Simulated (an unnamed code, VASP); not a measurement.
# Cross-check of WO2 between VASP and the unnamed code, part 2 of 2

Aim: how closely do two programs agree when they are given the same cell, functional and k mesh? The cell is taken from a series of runs on this material, whose earlier steps may have relaxed, scaled, displaced or heated it; both programs get it as it stands.

VASP 6.6.1 and the unnamed code.

So far: Starting point; the unnamed code: zone-centre phonons, LDA.

### 3. VASP: zone-centre phonons, LDA

Level of this step: LDA, no spin polarisation; plane waves and PAW (W, O) (VASP).

The same cell, functional (in two slightly different forms) and mesh now go to VASP, with its own data sets.

Lines of VASP's logs that name or quote its potential files are left out.

INCAR

```
SYSTEM = WO2
PREC = Accurate
ENCUT = 600
EDIFF = 1E-08
NELM = 120
ISMEAR = 0
SIGMA = 0.01
LREAL = .FALSE.
ALGO = Normal
GGA = CA
NBANDS = 15
LASPH = .TRUE.
LORBIT = 11
LWAVE = .FALSE.
LCHARG = .FALSE.
ISIF = 2
LDIPOL = .TRUE.
IDIPOL = 3
DIPOL = 0.5 0.5 0.348
LVHAR = .TRUE.
IBRION = 8
GGA_COMPAT = .FALSE.
EFERMI = MIDGAP
NELMDL = -8
KPAR = 2
```

POSCAR

```
WO2
1.0
    2.9323622913      0.0000000000      0.0000000000
   -1.4661811456      2.5395002374      0.0000000000
    0.0000000000      0.0000000000     28.7000000000
W O
1 2
Direct
    0.3333333333      0.6666666667      0.3484320557
    0.6666666667      0.3333333333      0.3895753951
    0.6666666667      0.3333333333      0.3072887164
```

KPOINTS

```
Automatic mesh
0
Gamma
12 12 1
0 0 0
```

PAW data sets: W and O (LDA family, release 64).

On the command line:

```
$ mpirun -np 2 vasp_std
```

Numbers of over 12 decimals in the logs are rounded to 6 here.

Output:

```text
[banner, memory and clock lines left out]
running    2 mpi-ranks, on    1 nodes
 distrk:  each k-point on    1 cores,    2 groups
 distr:  one band on    1 cores,    1 groups

 POSCAR found type information on POSCAR W O
 POSCAR found :  2 types and       3 ions
 LDA part: xc-table for (Slater(with rela. corr.)+CA(PZ))
 , standard interpolation
 POSCAR, INCAR and KPOINTS ok, starting setup
 FFT: planning ... GRIDC
 FFT: planning ... GRID_SOFT
 FFT: planning ... GRID
 WAVECAR not read
 entering main loop
       N       E                     dE             d eps       ncg     rms          rms(c)
DAV:   1     0.174160354761E+03    0.17416E+03   -0.69836E+03   578   0.982E+02
DAV:   2    -0.115466424301E+02   -0.18571E+03   -0.17140E+03   995   0.206E+02
DAV:   3    -0.357399892603E+02   -0.24193E+02   -0.23979E+02   815   0.987E+01
DAV:   4    -0.361441989731E+02   -0.40421E+00   -0.40285E+00   697   0.153E+01
DAV:   5    -0.361500273437E+02   -0.58284E-02   -0.58005E-02   738   0.156E+00
DAV:   6    -0.361501471383E+02   -0.11979E-03   -0.11979E-03   703   0.227E-01
DAV:   7    -0.361501501521E+02   -0.30138E-05   -0.30138E-05   787   0.307E-02
DAV:   8    -0.361501502601E+02   -0.10797E-06   -0.10791E-06   711   0.553E-03    0.359E+01
DAV:   9    -0.318078836572E+02    0.43423E+01   -0.18315E+01   752   0.366E+01    0.114E+01
DAV:  10    -0.314847329247E+02    0.32315E+00   -0.36674E+00   696   0.188E+01    0.116E+01
DAV:  11    -0.312582425564E+02    0.22649E+00   -0.59290E-01   805   0.800E+00    0.345E+00
DAV:  12    -0.312421009935E+02    0.16142E-01   -0.59044E-02   710   0.254E+00    0.828E-01
DAV:  13    -0.312421147125E+02   -0.13719E-04   -0.23499E-03   822   0.370E-01    0.341E-01
DAV:  14    -0.312420471199E+02    0.67593E-04   -0.83547E-04   822   0.252E-01    0.124E-01
[...]
DAV:  21    -0.312423143785E+02   -0.24160E-05   -0.74598E-08   710   0.112E-03    0.137E-03
DAV:  22    -0.312423152395E+02   -0.86099E-06   -0.18925E-08   646   0.507E-04    0.425E-04
DAV:  23    -0.312423155518E+02   -0.31228E-06   -0.10767E-08   622   0.354E-04    0.469E-05
DAV:  24    -0.312423156294E+02   -0.77541E-07   -0.95923E-10   565   0.143E-04    0.447E-05
DAV:  25    -0.312423157346E+02   -0.10526E-06   -0.12816E-09   551   0.144E-04    0.189E-04
DAV:  26    -0.312423157624E+02   -0.27764E-07   -0.49550E-11   649   0.649E-05    0.273E-05
DAV:  27    -0.312423157953E+02   -0.32926E-07   -0.52838E-11   439   0.631E-05    0.479E-05
DAV:  28    -0.312423158046E+02   -0.92853E-08    0.38043E-11   565   0.311E-05
   1 F= -.31242316E+02 E0= -.31242316E+02  d E =-.205552E-61
 Linear response reoptimize wavefunctions to high precision
DAV:   1    -0.312423158135E+02   -0.89110E-08    0.26234E-11   467   0.273E-05
DAV:   2    -0.312423158135E+02    0.21828E-10    0.54424E-11   600   0.600E-06
 Linear response DOF=           4
 Linear response progress:
  Degree of freedom:   1/  4
       N       E                     dE             d eps       ncg     rms          rms(c)
RMM:   1    -0.106958632535E+00   -0.10696E+00   -0.81630E-02  4779   0.194E+00
RMM:   2    -0.102669443471E+00    0.42892E-02   -0.27142E-03  3425   0.405E-01    0.324E-01
RMM:   3    -0.101856352401E+00    0.81309E-03   -0.19504E-04  3418   0.109E-01    0.195E-01
RMM:   4    -0.101517162153E+00    0.33919E-03   -0.46280E-04  3448   0.149E-01    0.171E-02
RMM:   5    -0.101582315186E+00   -0.65153E-04   -0.12875E-05  3516   0.219E-02    0.299E-03
RMM:   6    -0.101584576175E+00   -0.22610E-05    0.11116E-06  3657   0.263E-03    0.404E-04
RMM:   7    -0.101583025441E+00    0.15507E-05    0.81059E-07  3832   0.757E-04    0.232E-04
RMM:   8    -0.101583209088E+00   -0.18365E-06   -0.11799E-08  3882   0.176E-04    0.688E-05
RMM:   9    -0.101583345205E+00   -0.13612E-06   -0.13201E-07  3808   0.750E-05    0.150E-05
RMM:  10    -0.101583273982E+00    0.71223E-07   -0.10395E-08  3830   0.256E-05    0.393E-06
RMM:  11    -0.101583279310E+00   -0.53284E-08    0.17503E-09  3686   0.666E-06    0.103E-06
 first order change of Fermi-energy  -0.32155E-03
 force on displaced ion       1 direction 1 : -20.456   0.001   0.000
 Linear response progress:
  Degree of freedom:   2/  4
       N       E                     dE             d eps       ncg     rms          rms(c)
RMM:   1    -0.157845990549E+00   -0.15785E+00   -0.11797E-01  1313   0.202E+00
RMM:   2    -0.146273814668E+00    0.11572E-01   -0.47420E-03   929   0.473E-01    0.210E-01
RMM:   3    -0.141567907343E+00    0.47059E-02   -0.75920E-03   939   0.392E-01    0.241E-01
RMM:   4    -0.140445033171E+00    0.11229E-02   -0.14125E-03   922   0.247E-01    0.104E-01
RMM:   5    -0.139979498169E+00    0.46554E-03   -0.26672E-03   965   0.297E-01    0.333E-02
RMM:   6    -0.140279953335E+00   -0.30046E-03   -0.58031E-05   906   0.458E-02    0.642E-03
RMM:   7    -0.140333268882E+00   -0.53316E-04   -0.12250E-05   948   0.170E-02    0.417E-03
RMM:   8    -0.140493394049E+00   -0.16013E-03   -0.30143E-05   960   0.215E-02    0.150E-03
RMM:   9    -0.140517263464E+00   -0.23869E-04   -0.32270E-06   989   0.634E-03    0.107E-03
RMM:  10    -0.140543429758E+00   -0.26166E-04   -0.42730E-06  1017   0.584E-03    0.430E-04
RMM:  11    -0.140543054783E+00    0.37497E-06   -0.37695E-07   998   0.134E-03    0.233E-04
RMM:  12    -0.140543887487E+00   -0.83270E-06   -0.20057E-07  1054   0.133E-03    0.159E-04
RMM:  13    -0.140537954789E+00    0.59327E-05   -0.51095E-07  1037   0.792E-04    0.701E-05
RMM:  14    -0.140535263424E+00    0.26914E-05   -0.48175E-07  1021   0.354E-04    0.416E-05
RMM:  15    -0.140532392523E+00    0.28709E-05   -0.20390E-07  1005   0.215E-04    0.242E-05
RMM:  16    -0.140531481229E+00    0.91129E-06   -0.11772E-07  1007   0.103E-04    0.930E-06
RMM:  17    -0.140530785915E+00    0.69531E-06   -0.68178E-08  1023   0.116E-04    0.124E-05
RMM:  18    -0.140530699544E+00    0.86371E-07   -0.13397E-07  1004   0.401E-05    0.256E-06
RMM:  19    -0.140530612715E+00    0.86829E-07   -0.40952E-08  1001   0.341E-05    0.242E-06
RMM:  20    -0.140530605627E+00    0.70875E-08   -0.27364E-08   969   0.707E-06    0.617E-07
 first order change of Fermi-energy   0.61148E-01
 force on displaced ion       1 direction 3 :   0.000  -0.000 -39.000
 Linear response progress:
  Degree of freedom:   3/  4
       N       E                     dE             d eps       ncg     rms          rms(c)
RMM:   1    -0.350344509286E+00   -0.35034E+00    0.28292E-01  4615   0.429E+00
RMM:   2    -0.343487830816E+00    0.68567E-02   -0.68024E-03  3295   0.667E-01    0.257E-01
RMM:   3    -0.344461868119E+00   -0.97404E-03   -0.42972E-04  3148   0.145E-01    0.147E-01
RMM:   4    -0.345902833953E+00   -0.14410E-02   -0.32433E-04  3009   0.126E-01    0.190E-02
RMM:   5    -0.345729230540E+00    0.17360E-03   -0.15172E-05  3475   0.268E-02    0.327E-03
RMM:   6    -0.345671854712E+00    0.57376E-04   -0.66957E-07  3450   0.599E-03    0.805E-04
RMM:   7    -0.345674491227E+00   -0.26365E-05   -0.31826E-08  3760   0.151E-03    0.251E-04
RMM:   8    -0.345675199655E+00   -0.70843E-06   -0.26752E-08  3974   0.289E-04    0.879E-05
RMM:   9    -0.345675693035E+00   -0.49338E-06   -0.32666E-08  3894   0.799E-05    0.398E-05
RMM:  10    -0.345675941752E+00   -0.24872E-06   -0.19776E-08  3826   0.373E-05    0.689E-06
RMM:  11    -0.345675937793E+00    0.39596E-08   -0.83906E-09  3970   0.117E-05    0.288E-06
 first order change of Fermi-energy   0.12719E-03
 force on displaced ion       2 direction 1 : -11.131   0.001   0.001
 Linear response progress:
  Degree of freedom:   4/  4
       N       E                     dE             d eps       ncg     rms          rms(c)
RMM:   1    -0.438718859171E+00   -0.43872E+00    0.64129E-02  1337   0.459E+00
RMM:   2    -0.388901685117E+00    0.49817E-01   -0.17857E-02   934   0.109E+00    0.621E-01
RMM:   3    -0.388008689102E+00    0.89300E-03   -0.13667E-02   933   0.722E-01    0.370E-01
RMM:   4    -0.386949453206E+00    0.10592E-02   -0.34829E-03   942   0.385E-01    0.229E-01
RMM:   5    -0.387668247302E+00   -0.71879E-03   -0.35918E-04   953   0.110E-01    0.226E-02
RMM:   6    -0.387617425198E+00    0.50822E-04   -0.22920E-05   944   0.279E-02    0.164E-02
RMM:   7    -0.387575100300E+00    0.42325E-04   -0.10611E-05   953   0.221E-02    0.257E-03
RMM:   8    -0.387607265385E+00   -0.32165E-04   -0.87847E-07   930   0.432E-03    0.164E-03
RMM:   9    -0.387684366575E+00   -0.77101E-04   -0.41475E-06   976   0.811E-03    0.688E-04
RMM:  10    -0.387699290279E+00   -0.14924E-04   -0.58835E-07  1008   0.262E-03    0.480E-04
RMM:  11    -0.387706630918E+00   -0.73406E-05   -0.52769E-07  1019   0.191E-03    0.249E-04
RMM:  12    -0.387705457814E+00    0.11731E-05   -0.16295E-07  1055   0.108E-03    0.106E-04
RMM:  13    -0.387702996765E+00    0.24610E-05    0.38054E-08  1054   0.564E-04    0.692E-05
RMM:  14    -0.387699925261E+00    0.30715E-05   -0.42203E-08  1051   0.359E-04    0.338E-05
RMM:  15    -0.387697405523E+00    0.25197E-05    0.22030E-07  1034   0.212E-04    0.162E-05
RMM:  16    -0.387695979486E+00    0.14260E-05    0.68428E-08  1021   0.128E-04    0.877E-06
RMM:  17    -0.387695184475E+00    0.79501E-06    0.57308E-08  1010   0.897E-05    0.382E-06
RMM:  18    -0.387695014623E+00    0.16985E-06    0.47329E-08  1011   0.440E-05    0.161E-06
RMM:  19    -0.387694957683E+00    0.56940E-07    0.25998E-08   965   0.199E-05    0.112E-06
RMM:  20    -0.387694959847E+00   -0.21637E-08    0.95440E-09   911   0.151E-05    0.535E-07
 first order change of Fermi-energy  -0.15000E+01
 force on displaced ion       2 direction 3 :  -0.000  -0.000 -27.617
 Linear response finished
```

Hardware: 2 MPI ranks of Intel Xeon 6975P-C (Granite Rapids), shared host.

OUTCAR, selected parts (step 3):

```text
ion  position               nearest neighbor table
   1  0.333  0.667  0.348-   3 2.06   3 2.06   3 2.06   2 2.06   2 2.06   2 2.06
   2  0.667  0.333  0.390-   1 2.06   1 2.06   1 2.06
   3  0.667  0.333  0.307-   1 2.06   1 2.06   1 2.06

  LATTYP: Found a hexagonal cell.
 ALAT       =     2.9323622913
 C/A-ratio  =     9.7873308783

 Subroutine GETGRP returns: Found 12 space group operations
 (whereof  6 operations were pure point group operations)

The static configuration has the point symmetry C_3v.
 The point group associated with its full space group is D_3h.

 Found     19 irreducible k-points:

   k-points           NKPTS =     19   k-points in BZ     NKDIM =     19   number of bands    NBANDS=     15

   dimension x,y,z NGX =    24 NGY =   24 NGZ =  240
   dimension x,y,z NGXF=    48 NGYF=   48 NGZF=  480

   ENCUT  =  600.0 eV  44.10 Ry    6.64 a.u.   5.86  5.86 57.32*2*pi/ulx,y,z

   NELECT =      18.0000    total number of electrons

 k-points in reciprocal lattice and weights: Automatic mesh
   0.00000000  0.00000000  0.00000000       0.007
   0.08333333  0.00000000  0.00000000       0.042
   0.16666667  0.00000000  0.00000000       0.042
   0.25000000 -0.00000000  0.00000000       0.042
   0.33333333  0.00000000  0.00000000       0.042
   0.41666667  0.00000000  0.00000000       0.042
   0.50000000 -0.00000000  0.00000000       0.021
   0.08333333  0.08333333  0.00000000       0.042
   0.16666667  0.08333333  0.00000000       0.083
[...]
0.33333333  0.25000000  0.00000000       0.083
   0.33333333  0.33333333  0.00000000       0.014

 dipolmoment           0.000000      0.000000      0.000000 electrons x Angstroem

 average (electrostatic) potential at core
       1 -52.5328       2 -82.2631       3 -82.2631

  Total       -7.0185685     -7.0185685      0.1696489     -0.0000000      0.0000000      0.0000000
  in kB      -52.6152145    -52.6152145      1.2717852     -0.0000000      0.0000000      0.0000000
  external PRESSURE =     -34.6528813 kB  Pullay stress =       0.0000000 kB

  energy-cutoff  :      600.00
  volume of cell :      213.72
      direct lattice vectors                 reciprocal lattice vectors
     2.932362291  0.000000000  0.000000000     0.341021982  0.196889133  0.000000000
    -1.466181146  2.539500237  0.000000000     0.000000000  0.393778266  0.000000000
     0.000000000  0.000000000 28.700000000     0.000000000  0.000000000  0.034843206

 POSITION                                       TOTAL-FORCE (eV/Angst)
 -----------------------------------------------------------------------------------
     -0.00000      1.69300     10.00000         0.000000      0.000000      0.000000
      1.46618      0.84650     11.18081         0.000000     -0.000000      0.108049
      1.46618      0.84650      8.81919        -0.000000     -0.000000     -0.108049
 -----------------------------------------------------------------------------------
    total drift:                               -0.000000      0.000000      0.000050

 Eigenvectors and eigenvalues of the dynamical matrix
 ----------------------------------------------------

   1 f  =   21.666550 THz   136.134946 2PiTHz  722.718303 cm-1    89.605609 meV
             X         Y         Z           dx          dy          dz
     -0.000000  1.693000 10.000000    -0.000000    0.000000   -0.000000
      1.466181  0.846500 11.180814     0.000000   -0.000000    0.707107
      1.466181  0.846500  8.819186     0.000000    0.000000   -0.707107

   2 f  =   20.656862 THz   129.790891 2PiTHz  689.038746 cm-1    85.429878 meV
             X         Y         Z           dx          dy          dz
     -0.000000  1.693000 10.000000    -0.000000    0.000000   -0.350318
      1.466181  0.846500 11.180814     0.000000   -0.000000    0.662298
      1.466181  0.846500  8.819186    -0.000000    0.000000    0.662298

   3 f  =   13.563755 THz    85.223587 2PiTHz  452.438172 cm-1    56.095159 meV
             X         Y         Z           dx          dy          dz
     -0.000000  1.693000 10.000000    -0.000000   -0.000000   -0.000000
      1.466181  0.846500 11.180814    -0.328008   -0.626427   -0.000000
      1.466181  0.846500  8.819186     0.328008    0.626427    0.000000

   4 f  =   13.563755 THz    85.223587 2PiTHz  452.438172 cm-1    56.095159 meV
             X         Y         Z           dx          dy          dz
     -0.000000  1.693000 10.000000    -0.000000    0.000000    0.000000
      1.466181  0.846500 11.180814    -0.626427    0.328008    0.000000
      1.466181  0.846500  8.819186     0.626427   -0.328008    0.000000

   5 f  =   13.537323 THz    85.057508 2PiTHz  451.556487 cm-1    55.985844 meV
             X         Y         Z           dx          dy          dz
     -0.000000  1.693000 10.000000    -0.178686   -0.341255   -0.000000
      1.466181  0.846500 11.180814     0.302694    0.578087   -0.000000
      1.466181  0.846500  8.819186     0.302694    0.578087    0.000000

   6 f  =   13.537323 THz    85.057508 2PiTHz  451.556487 cm-1    55.985844 meV
             X         Y         Z           dx          dy          dz
     -0.000000  1.693000 10.000000    -0.341255    0.178686    0.000000
      1.466181  0.846500 11.180814     0.578087   -0.302694    0.000000
      1.466181  0.846500  8.819186     0.578087   -0.302694    0.000000

   7 f/i=    0.002528 THz     0.015882 2PiTHz    0.084313 cm-1     0.010453 meV
             X         Y         Z           dx          dy          dz
     -0.000000  1.693000 10.000000     0.167956   -0.907418    0.000000
      1.466181  0.846500 11.180814     0.049574   -0.267833    0.000000
      1.466181  0.846500  8.819186     0.049574   -0.267833    0.000000

   8 f/i=    0.002528 THz     0.015882 2PiTHz    0.084313 cm-1     0.010453 meV
             X         Y         Z           dx          dy          dz
     -0.000000  1.693000 10.000000    -0.907418   -0.167956    0.000000
      1.466181  0.846500 11.180814    -0.267833   -0.049574    0.000000
      1.466181  0.846500  8.819186    -0.267833   -0.049574    0.000000

   9 f/i=    0.771558 THz     4.847844 2PiTHz   25.736416 cm-1     3.190907 meV
             X         Y         Z           dx          dy          dz
     -0.000000  1.693000 10.000000    -0.000000   -0.000000   -0.936631
      1.466181  0.846500 11.180814     0.000000    0.000000   -0.247712
      1.466181  0.846500  8.819186    -0.000000    0.000000   -0.247712

 ELASTIC MODULI CONTR FROM IONIC RELAXATION (kBar)
 Direction    XX          YY          ZZ          XY          YZ          ZX
 --------------------------------------------------------------------------------
 XX         -58.5318    -56.4562   -191.8127     -0.0000      0.0000      0.0000
 YY         -56.4562    -58.5318   -191.8127     -0.0000      0.0000      0.0000
 ZZ        -191.8127   -191.8127   -639.9297     -0.0000      0.0000      0.0000
 XY          -0.0000     -0.0000     -0.0000     -1.0378      0.0000      0.0000
 YZ           0.0000      0.0000      0.0000      0.0000   -220.2482     -0.0000
 ZX           0.0000      0.0000      0.0000      0.0000     -0.0000   -286.3703
 --------------------------------------------------------------------------------

 vacuum level on the upper side and lower side of the slab         1.865         1.865
```

This run has no spin polarisation, so a moment on W, if there is one, isn't seen. The gap is read on the k-mesh alone, so it is an upper bound where the band edges lie off the mesh. Energies printed during the response cycles are not total energies of the cell. The data set W keeps the semicore shell frozen, which is cheaper and a little less accurate.

### 4. Comparison

Known differences besides the potentials themselves: the two LDA forms differ slightly; fixed occupations in the unnamed code, narrow Gaussian smearing in VASP; the unnamed code cuts the interaction across the vacuum, VASP repeats the sheet with a dipole correction (LDIPOL); the data sets hold 26 valence electrons in the unnamed code (on its PAW soft_1 files) and 18 in VASP; the cutoff is 420 eV in the unnamed code and 600 eV in VASP; VASP's log shows a relativistic correction to its local exchange, the unnamed code's none. Total energies have different zeros and are not compared.

The two programs side by side:

| quantity | unnamed code | VASP | difference |
| --- | --- | --- | --- |
| frequency 8 of the sorted lists (cm⁻¹) | 643.7 | 689.0 | -45.3 |

That frequency is where the two lists differ most. Here are all the zone-centre modes by rising frequency (cm⁻¹; imaginary ones negative). Three are rigid translations and should lie at zero:

```csv
program,modes
unnamed code,"0.0, 0.0, 0.0, 436.2, 436.2, 440.4, 440.4, 643.7, 713.5"
VASP,"-25.7, -0.1, -0.1, 451.6, 451.6, 452.4, 452.4, 689.0, 722.7"
```

Not compared: the zone-centre modes one by one (VASP has an acoustic mode far from zero). Where the cell holds vacuum, a pressure given here is an average over it and none of the material.

### 5. Summary of results

```json
{"difference in frequency 8 of the sorted lists (zone-centre phonons, LDA)": "-45 cm⁻¹"}
```

What this shows: The difference in frequency 8 of the sorted lists is -45 cm⁻¹ (zone-centre phonons, LDA). The data sets hold unlike numbers of valence electrons (26 in the unnamed code and 18 in VASP), so part of the differences may come from the potentials. What causes the difference of the zone-centre phonons, LDA pair stays open here. Such differences can come from data sets, numerical settings and the points named under the comparisons, not from the functional's error against experiment.

### Correction: the dipole correction in a response run

The input of VASP's phonon run in step 3 combines linear response (IBRION = 8) with the dipole correction (LDIPOL). VASP doesn't warn of that, but in this version the combination can spoil the modes that move atoms along the normal. The modes show it: a free slab can be moved in any direction at no cost, so three of them must be zero, yet only two lie within 10 cm⁻¹ of zero.

The rerun leaves the dipole correction out. Changes to INCAR:

```diff
-LDIPOL = .TRUE.
-IDIPOL = 3
-DIPOL = 0.5 0.5 0.348
-LVHAR = .TRUE.
```

The runs of the test:

| run | LDIPOL |
| --- | --- |
| first run | on |
| rerun | off |
| finite displacements | on |

The modes in cm⁻¹, with imaginary ones negative and each column sorted, so that a row need not be the same vibration throughout:

| no. | first run | rerun | finite displacements | unnamed code, unchanged |
| --- | --- | --- | --- | --- |
| 1 | -25.7 | -0.1 | -0.1 | 0.0 |
| 2 | -0.1 | -0.1 | 0.0 | 0.0 |
| 3 | -0.1 | 0.0 | 0.0 | 0.0 |
| 4 | 451.6 | 451.6 | 451.6 | 436.2 |
| 5 | 451.6 | 451.6 | 451.6 | 436.2 |
| 6 | 452.4 | 452.4 | 452.7 | 440.4 |
| 7 | 452.4 | 452.4 | 452.7 | 440.4 |
| 8 | 689.0 | 648.6 | 649.9 | 643.7 |
| 9 | 722.7 | 721.8 | 721.9 | 713.5 |

Finite displacements (IBRION = 6) are an independent check, and do work with the dipole correction. Row by row, the rerun and that check differ by at most 1.4 cm⁻¹. Differences are taken before rounding. The first run was on 2 MPI ranks of Intel Xeon 6975P-C (Granite Rapids), shared host. The new runs used another build of VASP 6.6.1, on 2 MPI ranks of AMD EPYC (Zen 4) in a virtual machine, shared host.

Row by row, the first run and the rerun differ most at no. 1 (-25.7 against -0.1 cm⁻¹) and no. 8 (689.0 against 648.6 cm⁻¹). Row by row, the rerun and the unnamed code differ most at no. 4 (451.6 against 436.2 cm⁻¹), no. 5 (451.6 against 436.2 cm⁻¹) and no. 6 (452.4 against 440.4 cm⁻¹). These values supersede the first ones. Other numbers and conclusions above still rest on the first settings, and may be off too.

[Lines on the potential files, build, host, timing and source positions are cut from VASP's logs without a mark.]

[Logs are printed without paths, hosts, clocks, repeated set-up lines and the standing remarks that a program may print on its own settings, such as how far it seeks lower states.]

[Hosts, paths, dates, database ids (printed as entryN), source tags and the programs' standing remarks are cut or masked in the printed files.]

[VASP runs that did not converge can be left out without a line of their own.]
